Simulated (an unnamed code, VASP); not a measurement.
# Cross-check of TiO2 (Rutile) between VASP and the unnamed code

One calculation is typed for both programs; each brings its own data sets. How far apart do they land? The cell is taken from a series of runs on this material, whose earlier steps may have relaxed, scaled, displaced or heated it; both programs get it as it stands.

Calculated with the unnamed code; plane waves, with VASP 6.6.1 beside it; G0W0 gap at r2SCAN.

### 1. Set-up

The structure is tetragonal, space group P4_2/mnm (No. 136). The conventional cell has a = 4.597 Å, b = 4.597 Å, c = 2.954 Å, α = 90.00°, β = 90.00°, γ = 90.00°. Ti has 6 O at 1.95 to 1.98 Å nearest. Nearest to O lie 3 Ti at 1.95 to 1.98 Å. Farther neighbours and most contacts between anions are not listed.

Structure file:

```xyz
6
Lattice="4.5970 0.0000 0.0000 0.0000 4.5970 0.0000 0.0000 0.0000 2.9535" Properties=species:S:1:pos:R:3 pbc="T T T"
Ti    0.0000    0.0000    0.0000
Ti    2.2985    2.2985    1.4768
O     1.4004    1.4004    0.0000
O     0.8981    3.6989    1.4768
O     3.1966    3.1966    0.0000
O     3.6989    0.8981    1.4768
```

### 2. VASP: G0W0 gap, r2SCAN

Quasiparticle shifts depend on high empty states and on the cores, so they are the hardest test of two PAW sets.

Lines of VASP's logs that name or quote its potential files are left out.

The run reads the wave functions of an earlier VASP run, which isn't shown here.

The input, INCAR:

```
SYSTEM = TiO2
PREC = Accurate
ENCUT = 440
ISMEAR = 0
SIGMA = 0.01
LREAL = .FALSE.
METAGGA = R2SCAN
LASPH = .TRUE.
NBANDS = 256
ALGO = EVGW0
NELMGW = 1
ENCUTGW = 138
NOMEGA = 64
PRECFOCK = Fast
NBANDSGW = 32
LWAVE = .FALSE.
LCHARG = .FALSE.
```

The input, POSCAR:

```
TiO2
1.0
    4.5969571735      0.0000000000      0.0000000000
    0.0000000000      4.5969571735      0.0000000000
    0.0000000000      0.0000000000      2.9535436681
Ti O
2 4
Direct
    0.0000000000      0.0000000000      0.0000000000
    0.5000000000      0.5000000000      0.5000000000
    0.3046328041      0.3046328041      0.0000000000
    0.1953671959      0.8046328041      0.5000000000
    0.6953671959      0.6953671959      0.0000000000
    0.8046328041      0.1953671959      0.5000000000
```

The input, KPOINTS:

```
Automatic mesh
0
Gamma
4 4 6
0 0 0
```

The projector-augmented-wave data sets are Ti_sv_GW and O_GW (PBE family, release 64).

Run with:

```console
$ mpirun -np 8 vasp_std
```

Numbers of over 12 decimals in the logs are rounded to 6 here.

The log of the run:

```text
[banner, memory and clock lines left out]
running    8 mpi-ranks, on    1 nodes
 distrk:  each k-point on    8 cores,    1 groups
 distr:  one band on    1 cores,    8 groups

 POSCAR found type information on POSCAR TiO
 POSCAR found :  2 types and       6 ions
|                                                                             |
|           W    W    AA    RRRRR   N    N  II  N    N   GGGG   !!!           |
|           W    W   A  A   R    R  NN   N  II  NN   N  G    G  !!!           |
|           W    W  A    A  R    R  N N  N  II  N N  N  G       !!!           |
|           W WW W  AAAAAA  RRRRR   N  N N  II  N  N N  G  GGG   !            |
|           WW  WW  A    A  R   R   N   NN  II  N   NN  G    G                |
|           W    W  A    A  R    R  N    N  II  N    N   GGGG   !!!           |
|                                                                             |
|     For optimal performance we recommend to set                             |
|       NCORE = 2 up to number-of-cores-per-socket                            |
|     NCORE specifies how many cores store one orbital (NPAR=cpu/NCORE).      |
|     This setting can greatly improve the performance of VASP for DFT.       |
|     The default, NCORE=1 might be grossly inefficient on modern             |
|     multi-core architectures or massively parallel machines. Do your [...]  |
|     Unfortunately you need to use the default for GW and RPA                |
|     calculations (for HF NCORE is supported but not extensively tested      |
|     yet).                                                                   |
|                                                                             |

|                                                                             |
|               ----> ADVICE to this user running VASP <----                  |
|                                                                             |
|     You enforced a specific xc type in the INCAR file but a different       |
|     [... a line on the potential file left out ...]
|     I HOPE YOU KNOW WHAT YOU ARE DOING!                                     |
|                                                                             |

|                                                                             |
|           W    W    AA    RRRRR   N    N  II  N    N   GGGG   !!!           |
|           W    W   A  A   R    R  NN   N  II  NN   N  G    G  !!!           |
|           W    W  A    A  R    R  N N  N  II  N N  N  G       !!!           |
|           W WW W  AAAAAA  RRRRR   N  N N  II  N  N N  G  GGG   !            |
|           WW  WW  A    A  R   R   N   NN  II  N   NN  G    G                |
|           W    W  A    A  R    R  N    N  II  N    N   GGGG   !!!           |
|                                                                             |
|     The default for ENCUTGWSOFT is different in this version of VASP.       |
|     please manually set ENCUTGWSOFT =138 in the INCAR file.                 |
|                                                                             |

 LDA part: xc-table for (None), standard interpolation
 found WAVECAR, reading the header
 POSCAR, INCAR and KPOINTS ok, starting setup
 FFT: planning ... GRIDC
 FFT: planning ... GRID_SOFT
 FFT: planning ... GRID
 reading WAVECAR
 the WAVECAR file was read successfully
 initial charge from wavefunction

 The Fermi energy was updated, please check that it is located mid-gap
 values below the HOMO (VB) or above the LUMO (CB) will cause erroneous energies
 E-fermi :   5.6051

 calculate exact exchange contribution
 the WAVEDER file was read successfully
energies w=
    0.000    0.000    0.966    0.000    1.930    0.000    2.889    0.000
    3.843    0.000    4.787    0.000    5.723    0.000    6.647    0.000
    7.560    0.000    8.460    0.000    9.348    0.000   10.224    0.000
   11.087    0.000   11.939    0.000   12.780    0.000   13.611    0.000
   14.434    0.000   15.249    0.000   16.059    0.000   16.864    0.000
   17.666    0.000   18.467    0.000   19.268    0.000   20.072    0.000
   20.881    0.000   21.696    0.000   22.521    0.000   23.356    0.000
   24.206    0.000   25.073    0.000   25.959    0.000   26.869    0.000
   27.805    0.000   28.772    0.000   29.776    0.000   30.819    0.000
   31.910    0.000   33.052    0.000   34.255    0.000   35.527    0.000
   36.879    0.000   38.321    0.000   39.866    0.000   41.532    0.000
   43.338    0.000   45.306    0.000   47.465    0.000   49.850    0.000
   52.502    0.000   55.475    0.000   58.838    0.000   62.678    0.000
   67.109    0.000   72.285    0.000   78.414    0.000   85.791    0.000
   94.841    0.000  106.200    0.000  120.876    0.000  140.547    0.000
  168.247    0.000  210.075    0.000  280.379    0.000  422.815    0.000
 responsefunction array rank=     240
 LDA part: xc-table for (None), standard interpolation

 allocating   8 responsefunctions rank=   240
 shmem allocating  64 responsefunctions rank=   240
 response function shared by NCSHMEM nodes    1
 Doing            8  frequencies on each core in blocks of           64
NQ=   1    0.0000    0.0000    0.0000,
|.........|.........|.........|.........|.........|.........|.........|.........
 performed       1462000 updates of chi_q(r,r)
 total number of BLAS operations        550.86 Gflops
NQ=   2    0.2500    0.0000    0.0000,
|.........|.........|.........|.........|.........|.........|.........|.........
 performed       3710000 updates of chi_q(r,r)
 total number of BLAS operations       1544.33 Gflops
NQ=   3    0.5000    0.0000    0.0000,
|.........|.........|.........|.........|.........|.........|.........|.........
 performed       5434000 updates of chi_q(r,r)
 total number of BLAS operations       2286.85 Gflops
NQ=   4    0.2500    0.2500    0.0000,
|.........|.........|.........|.........|.........|.........|.........|.........
 performed       7322000 updates of chi_q(r,r)
 total number of BLAS operations       3058.41 Gflops
NQ=   5    0.5000    0.2500    0.0000,
|.........|.........|.........|.........|.........|.........|.........|.........
 performed       9570000 updates of chi_q(r,r)
 total number of BLAS operations       3977.25 Gflops
NQ=   6    0.5000    0.5000    0.0000,
|.........|.........|.........|.........|.........|.........|.........|.........
 performed      11032000 updates of chi_q(r,r)
 total number of BLAS operations       4585.37 Gflops
NQ=   7    0.0000    0.0000    0.1667,
|.........|.........|.........|.........|.........|.........|.........|.........
 performed      12821000 updates of chi_q(r,r)
 total number of BLAS operations       5336.30 Gflops
NQ=   8    0.2500    0.0000    0.1667,
|.........|.........|.........|.........|.........|.........|.........|.........
 performed      15462000 updates of chi_q(r,r)
 total number of BLAS operations       6435.00 Gflops
NQ=   9    0.5000    0.0000    0.1667,
|.........|.........|.........|.........|.........|.........|.........|.........
 performed      17710000 updates of chi_q(r,r)
 total number of BLAS operations       7337.65 Gflops
NQ=  10    0.2500    0.2500    0.1667,
|.........|.........|.........|.........|.........|.........|.........|.........
 performed      20089000 updates of chi_q(r,r)
 total number of BLAS operations       8336.03 Gflops
NQ=  11    0.5000    0.2500    0.1667,
|.........|.........|.........|.........|.........|.........|.........|.........
 performed      22730000 updates of chi_q(r,r)
 total number of BLAS operations       9415.54 Gflops
NQ=  12    0.5000    0.5000    0.1667,
|.........|.........|.........|.........|.........|.........|.........|.........
 performed      24519000 updates of chi_q(r,r)
 total number of BLAS operations      10108.61 Gflops
NQ=  13    0.0000    0.0000    0.3333,
|.........|.........|.........|.........|.........|.........|.........|.........
 performed      26308000 updates of chi_q(r,r)
 total number of BLAS operations      10892.70 Gflops
NQ=  14    0.2500    0.0000    0.3333,
|.........|.........|.........|.........|.........|.........|.........|.........
 performed      28949000 updates of chi_q(r,r)
 total number of BLAS operations      12099.97 Gflops
NQ=  15    0.5000    0.0000    0.3333,
|.........|.........|.........|.........|.........|.........|.........|.........
 performed      31197000 updates of chi_q(r,r)
 total number of BLAS operations      13018.81 Gflops
NQ=  16    0.2500    0.2500    0.3333,
|.........|.........|.........|.........|.........|.........|.........|.........
 performed      33576000 updates of chi_q(r,r)
 total number of BLAS operations      14061.26 Gflops
NQ=  17    0.5000    0.2500    0.3333,
|.........|.........|.........|.........|.........|.........|.........|.........
 performed      36217000 updates of chi_q(r,r)
 total number of BLAS operations      15121.75 Gflops
NQ=  18    0.5000    0.5000    0.3333,
|.........|.........|.........|.........|.........|.........|.........|.........
 performed      38006000 updates of chi_q(r,r)
 total number of BLAS operations      15866.14 Gflops
NQ=  19    0.0000    0.0000    0.5000,
|.........|.........|.........|.........|.........|.........|.........|.........
 performed      39468000 updates of chi_q(r,r)
 total number of BLAS operations      16528.77 Gflops
NQ=  20    0.2500    0.0000    0.5000,
|.........|.........|.........|.........|.........|.........|.........|.........
 performed      41716000 updates of chi_q(r,r)
 total number of BLAS operations      17463.95 Gflops
NQ=  21    0.5000    0.0000    0.5000,
|.........|.........|.........|.........|.........|.........|.........|.........
 performed      43440000 updates of chi_q(r,r)
 total number of BLAS operations      18206.47 Gflops
NQ=  22    0.2500    0.2500    0.5000,
|.........|.........|.........|.........|.........|.........|.........|.........
 performed      45328000 updates of chi_q(r,r)
 total number of BLAS operations      19019.53 Gflops
NQ=  23    0.5000    0.2500    0.5000,
|.........|.........|.........|.........|.........|.........|.........|.........
 performed      47576000 updates of chi_q(r,r)
 total number of BLAS operations      20021.48 Gflops
NQ=  24    0.5000    0.5000    0.5000,
|.........|.........|.........|.........|.........|.........|.........|.........
 performed      49038000 updates of chi_q(r,r)
 total number of BLAS operations      20651.13 Gflops
 resolving degeneracies of screened two electron integrals

 calculate QP shifts <psi_nk| G(iteration)W_0 |psi_nk>: iteration 1
 entering main loop
```

Parts of OUTCAR (step 2):

```text
ion  position               nearest neighbor table
   1  0.000  0.000  0.000-   4 1.95   6 1.95   4 1.95   6 1.95   5 1.98   3 1.98
   2  0.500  0.500  0.500-   3 1.95   5 1.95   3 1.95   5 1.95   4 1.98   6 1.98
   3  0.305  0.305  0.000-   2 1.95   2 1.95   1 1.98
   4  0.195  0.805  0.500-   1 1.95   1 1.95   2 1.98
   5  0.695  0.695  0.000-   2 1.95   2 1.95   1 1.98
   6  0.805  0.195  0.500-   1 1.95   1 1.95   2 1.98

  LATTYP: Found a simple tetragonal cell.
 ALAT       =     4.5969571735
 C/A-ratio  =     0.6424997138

 Subroutine GETGRP returns: Found 16 space group operations
 (whereof  8 operations were pure point group operations)

The static configuration has the point symmetry D_2h.
 The point group associated with its full space group is D_4h.

 Found     24 irreducible k-points:

   k-points           NKPTS =     24   k-points in BZ     NKDIM =     96   number of bands    NBANDS=    256

   dimension x,y,z NGX =    32 NGY =   32 NGZ =   20
   dimension x,y,z NGXF=    64 NGYF=   64 NGZF=   40

   ENCUT  =  440.0 eV  32.34 Ry    5.69 a.u.   7.86  7.86  5.05*2*pi/ulx,y,z

   NELECT =      48.0000    total number of electrons

  energy-cutoff  :      440.00
  volume of cell :       62.41
      direct lattice vectors                 reciprocal lattice vectors
     4.596957173  0.000000000  0.000000000     0.217535200  0.000000000  0.000000000
     0.000000000  4.596957173  0.000000000     0.000000000  0.217535200  0.000000000
     0.000000000  0.000000000  2.953543668     0.000000000  0.000000000  0.338576338

 k-points in reciprocal lattice and weights: Automatic mesh
   0.00000000  0.00000000  0.00000000       0.010
   0.25000000  0.00000000  0.00000000       0.042
   0.50000000  0.00000000  0.00000000       0.021
   0.25000000  0.25000000  0.00000000       0.042
   0.50000000  0.25000000  0.00000000       0.042
   0.50000000  0.50000000  0.00000000       0.010
   0.00000000  0.00000000  0.16666667       0.021
   0.25000000  0.00000000  0.16666667       0.083
   0.50000000  0.00000000  0.16666667       0.042
[...]
0.50000000  0.25000000  0.50000000       0.042
   0.50000000  0.50000000  0.50000000       0.010

 E-fermi :   5.6051

 QP shifts <psi_nk| G(iteration)W_0 |psi_nk>: iteration 1
 for sc-GW calculations column KS-energies equals QP-energies in previous step
 and V_xc(KS)=  KS-energies - (<T + V_ion + V_H > + <T+V_H+V_ion>^1  + <V_x>^1)
 k-point   1 :       0.0000    0.0000    0.0000
  band No.  KS-energies  QP-energies   sigma(KS)   V_xc(KS)     V^pw_x(r,r')   Z            occupation Imag(sigma)
    ...
     21       3.7408       3.7749     -20.9442     -20.9906     -25.3304       0.7347       2.0000       0.2651
     22       4.0087       4.1216     -20.6945     -20.8492     -25.0431       0.7298       2.0000       0.2695
     23       4.0087       4.1216     -20.6945     -20.8492     -25.0431       0.7298       2.0000       0.2695
     24       4.5009       4.5950     -20.4728     -20.6035     -25.0147       0.7199       2.0000       0.2883
     25       6.7093       7.9115     -17.5506     -19.2099     -11.1320       0.7245       0.0000      -0.3315
     26       7.0294       8.1792     -17.3766     -18.9620     -11.1815       0.7253       0.0000      -0.3304
     27       7.2556       8.4349     -17.8692     -19.5329     -11.2048       0.7089       0.0000      -0.3691
     28       7.3513       8.5610     -18.1381     -19.8379     -11.3150       0.7117       0.0000      -0.3743
    ...

 k-point   2 :       0.2500    0.0000    0.0000
  band No.  KS-energies  QP-energies   sigma(KS)   V_xc(KS)     V^pw_x(r,r')   Z            occupation Imag(sigma)
    ...
     21       3.0266       3.0484     -19.7492     -19.7795     -24.0015       0.7210       2.0000       0.3100
     22       3.3893       3.4074     -20.5965     -20.6213     -24.8271       0.7319       2.0000       0.2697
     23       3.6410       3.7229     -20.1410     -20.2547     -24.5326       0.7201       2.0000       0.2988
     24       4.2592       4.3278     -20.2637     -20.3594     -24.8612       0.7170       2.0000       0.2979
     25       7.0054       8.1964     -17.7623     -19.4168     -11.4330       0.7198       0.0000      -0.3421
     26       7.3555       8.4935     -17.6227     -19.2128     -11.3534       0.7156       0.0000      -0.3586
     27       7.5769       8.7796     -18.3500     -20.0526     -11.4992       0.7063       0.0000      -0.3914
     28       7.6430       8.8427     -18.4777     -20.1798     -11.7028       0.7048       0.0000      -0.3929
    ...

 k-point   3 :       0.5000    0.0000    0.0000
  band No.  KS-energies  QP-energies   sigma(KS)   V_xc(KS)     V^pw_x(r,r')   Z            occupation Imag(sigma)
    ...
     21       2.8038       2.7710     -20.1812     -20.1361     -24.4864       0.7260       2.0000       0.2957
     22       2.8038       2.7710     -20.1812     -20.1361     -24.4864       0.7260       2.0000       0.2957
     23       3.7285       3.7579     -19.8545     -19.8957     -24.5051       0.7142       2.0000       0.3206
     24       3.7285       3.7579     -19.8545     -19.8957     -24.5051       0.7142       2.0000       0.3206
     25       7.3932       8.5636     -17.8679     -19.5105     -11.4726       0.7126       0.0000      -0.3683
     26       7.3932       8.5636     -17.8679     -19.5105     -11.4726       0.7126       0.0000      -0.3683
     27       7.8729       9.0657     -18.6702     -20.3785     -11.7741       0.6983       0.0000      -0.4198
     28       7.8729       9.0657     -18.6702     -20.3785     -11.7741       0.6983       0.0000      -0.4198
    ...

 k-point   4 :       0.2500    0.2500    0.0000
  band No.  KS-energies  QP-energies   sigma(KS)   V_xc(KS)     V^pw_x(r,r')   Z            occupation Imag(sigma)
    ...
     21       2.7111       2.6614     -18.9935     -18.9235     -23.7308       0.7100       2.0000       0.3786
     22       3.3026       3.2983     -20.6034     -20.5975     -24.9823       0.7306       2.0000       0.2783
     23       3.3497       3.3921     -19.9875     -20.0461     -24.1755       0.7227       2.0000       0.2940
     24       4.0753       4.1499     -20.3172     -20.4207     -24.8492       0.7204       2.0000       0.2928
     25       6.7857       7.9844     -17.5895     -19.2428     -11.2605       0.7251       0.0000      -0.3285
     26       7.3618       8.5730     -18.1505     -19.8540     -11.3068       0.7110       0.0000      -0.3760
     27       7.4394       8.5986     -17.8197     -19.4466     -11.4420       0.7125       0.0000      -0.3705
     28       7.8774       9.0692     -18.6825     -20.3907     -11.7924       0.6977       0.0000      -0.4199
    ...

[... 4 further parts left out ...]
```

### Going back to the frequency grid

VASP gave no warning about it, but the frequency grid of VASP's run of step 2 is coarse. With NOMEGA = 64 and the range left to VASP, the grid reaches 423 eV, and near 10 eV its points lie 0.88 eV apart. A coarse grid also brings a wide broadening, because the default CSHIFT goes as OMEGAMAX/NOMEGA, and that shifts the quasiparticle levels.

The rerun takes more frequencies, sets the end of the grid's dense part (OMEGAMAX), and fixes CSHIFT so that grid and broadening can be tested one at a time. After a fresh ground state and empty bands, the GW step runs with these changes:

```diff
-NOMEGA = 64
+NOMEGA = 384
+MAXMEM = 1400
+OMEGAMAX = 30
+CSHIFT = 0.2
```

MAXMEM only caps each rank's memory. One finer run alone wouldn't show convergence, so it is part of a series:

| run | NOMEGA | OMEGAMAX (eV) | CSHIFT (eV) | spacing near 10 eV (eV) | gap (eV) |
| --- | --- | --- | --- | --- | --- |
| first run | 64 | default | default | 0.88 | 3.283 |
| the same again | 64 | default | default | 0.88 | 3.283 |
| test | 192 | 30 | 0.4 | 0.31 | 3.167 |
| test | 192 | 30 | 0.2 | 0.31 | 3.143 |
| rerun | 384 | 30 | 0.2 | 0.15 | 3.148 |

Doubling the grid from 192 to 384 points moves the gap by 5 meV. Halving the broadening from 0.4 to 0.2 eV moves it by 25 meV. That leaves about 0.03 eV of doubt from the frequency integration. Differences are taken before rounding. The first run was on 8 MPI ranks of Intel Xeon 6975P-C (Granite Rapids), shared host. The new runs used another build of VASP 6.6.1, on 16 MPI ranks of AMD EPYC (Zen 3) in a virtual machine, shared host.

The quasiparticle gap on this mesh is 3.15 eV, not 3.28 eV: the first grid put it 0.14 eV (4 %) too high. The smallest direct gap goes from 3.32 to 3.17 eV. Anything else that rests on VASP's first quasiparticle levels still carries the first grid's error. Convergence in the bands, the response cutoff and the k mesh is a separate matter, which this test doesn't settle.

(Continued in part 2 of 2.)

[Lines on the potential files, build, host, timing and source positions are cut from VASP's logs without a mark.]

[Logs are printed without paths, hosts, clocks, repeated set-up lines and the standing remarks that a program may print on its own settings, such as how far it seeks lower states.]

[Hosts, paths, dates, database ids (printed as entryN), source tags and the programs' standing remarks are cut or masked in the printed files.]
